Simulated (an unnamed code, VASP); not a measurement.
**Ir: VASP beside the unnamed code**

File INCAR:

```
ALGO = Normal ; EDIFF = 1E-7
EDIFFG = -0.04 ; ENCUT = 500
GGA = PS ; GGA_COMPAT = False
IBRION = 2 ; ISIF = 3
ISMEAR = 0 ; LASPH = True
LCHARG = False ; LREAL = False
LWAVE = False ; NELM = 120
NELMIN = 4 ; NSW = 90
PREC = Accurate ; SIGMA = 0.1
```

File KPOINTS:

```
k-points
0
Gamma
  6 6 2
```

Contents of POSCAR:

```
Ir
1.0
    2.9685882496      0.0000000000      0.0000000000
   -1.4842941248      2.5708728376      0.0000000000
    0.0000000000      0.0000000000      8.0851793791
Ir
4
Direct
    0.0000000000      0.0000000000      0.2500000000
    0.0000000000      0.0000000000      0.7500000000
    0.3333333333      0.6666666667      0.7500000000
    0.6666666667      0.3333333333      0.2500000000
```

Input for the unnamed code:

```yaml
crystal:
  lattice:
    - [2.9685882496, 0.0, 0.0]
    - [-1.4842941248, 2.5708728376, 0.0]
    - [0.0, 0.0, 8.0851793791]
  atoms:
    - { symbol: Ir, position: [0.0, 0.0, 0.25] }
    - { symbol: Ir, position: [0.0, 0.0, 0.75] }
    - { symbol: Ir, position: [0.3333333333, 0.6666666667, 0.75] }
    - { symbol: Ir, position: [0.6666666667, 0.3333333333, 0.25] }
basis:
  ecutwfc: 420
kpoints:
  mp_grid: { grid: [6, 6, 2] }
hamiltonian:
  xc: pbesol
scf:
  occupations: { method: gaussian, width: 0.1 }
  lower_state_search: "off"
output:
  forces: true
  stress: true
  eigenvalues: true
relax:
  adjacent_minimum: "off"
  f_tol: 0.04
  max_steps: 70
  cell: { stress_tol: 0.4 }
```

Alike in both runs: task relaxation of cell and atoms; functional PBEsol; k mesh 6 × 6 × 2; occupations gaussian, width 0.1 eV; no spin polarisation.

|  | VASP | unnamed code |
| --- | --- | --- |
| version | VASP 6.6.1 | unnamed code |
| potentials or method | VASP PAW PBE potentials, release 64 (Ir), cutoff 500 eV | scalar-relativistic, plane waves, PAW |
| valence electrons in the cell | 36 | 68 |

The unnamed code gave:

```
gap on the k mesh at the Fermi level, each at its own relaxed structure (eV) : none
relaxed volume (Å³/atom)                                                     : 18.49
relaxed cell length with the largest relative difference (Å)                 : 4.264
```

Q: Estimate VASP's values.

A: gap on the k mesh at the Fermi level, each at its own relaxed structure (eV): none; relaxed volume (Å³/atom): 18.51; relaxed cell length with the largest relative difference (Å): 4.266.

VASP's potentials were made for PBE, not for PBEsol. A gap of «none» marks a metal or a gap that the smearing closes. VASP's potentials hold 36 valence electrons a cell and the unnamed code's 68, so a difference there can come from the potentials and not from the codes.

The k mesh is coarse, so the values compare programs but aren't converged. Neither program's run includes spin-orbit coupling. Noted on VASP's run: the volume moved by over 15 %; too few bands were computed for a metal, which may touch its energy and stress.

Follow-up:

The output of the VASP run above holds a warning:

```
Your highest band is occupied at some k-points! Unless you are
performing a calculation for an insulator or semiconductor, without
unoccupied bands, you have included TOO FEW BANDS!! Please increase
the parameter NBANDS in file INCAR to ensure that the highest band
is unoccupied at all k-points. It is always recommended to include
a few unoccupied bands to accelerate the convergence of
molecular-dynamics runs (even for insulators or semiconductors),
since the presence of unoccupied bands improves wavefunction
prediction and helps to suppress 'band-crossings'.
```

With 22 bands the highest one wasn't always empty. A run without an empty band can't tell whether further states should be occupied, and if they should, its results are off.

So the calculation was run again with this line in the INCAR, all else as before:

```
NBANDS = 31
```

The warning no longer appears.

|  | first run | second run |
| --- | --- | --- |
| relaxed volume per atom (Å³) | 18.51 | 18.49 |
| relaxed length of the first cell vector (Å) | 4.266 | 4.266 |

Here the values hardly move, which could only be known by checking.

Both runs used VASP 6.6.1, the later one in a build with local bug fixes.
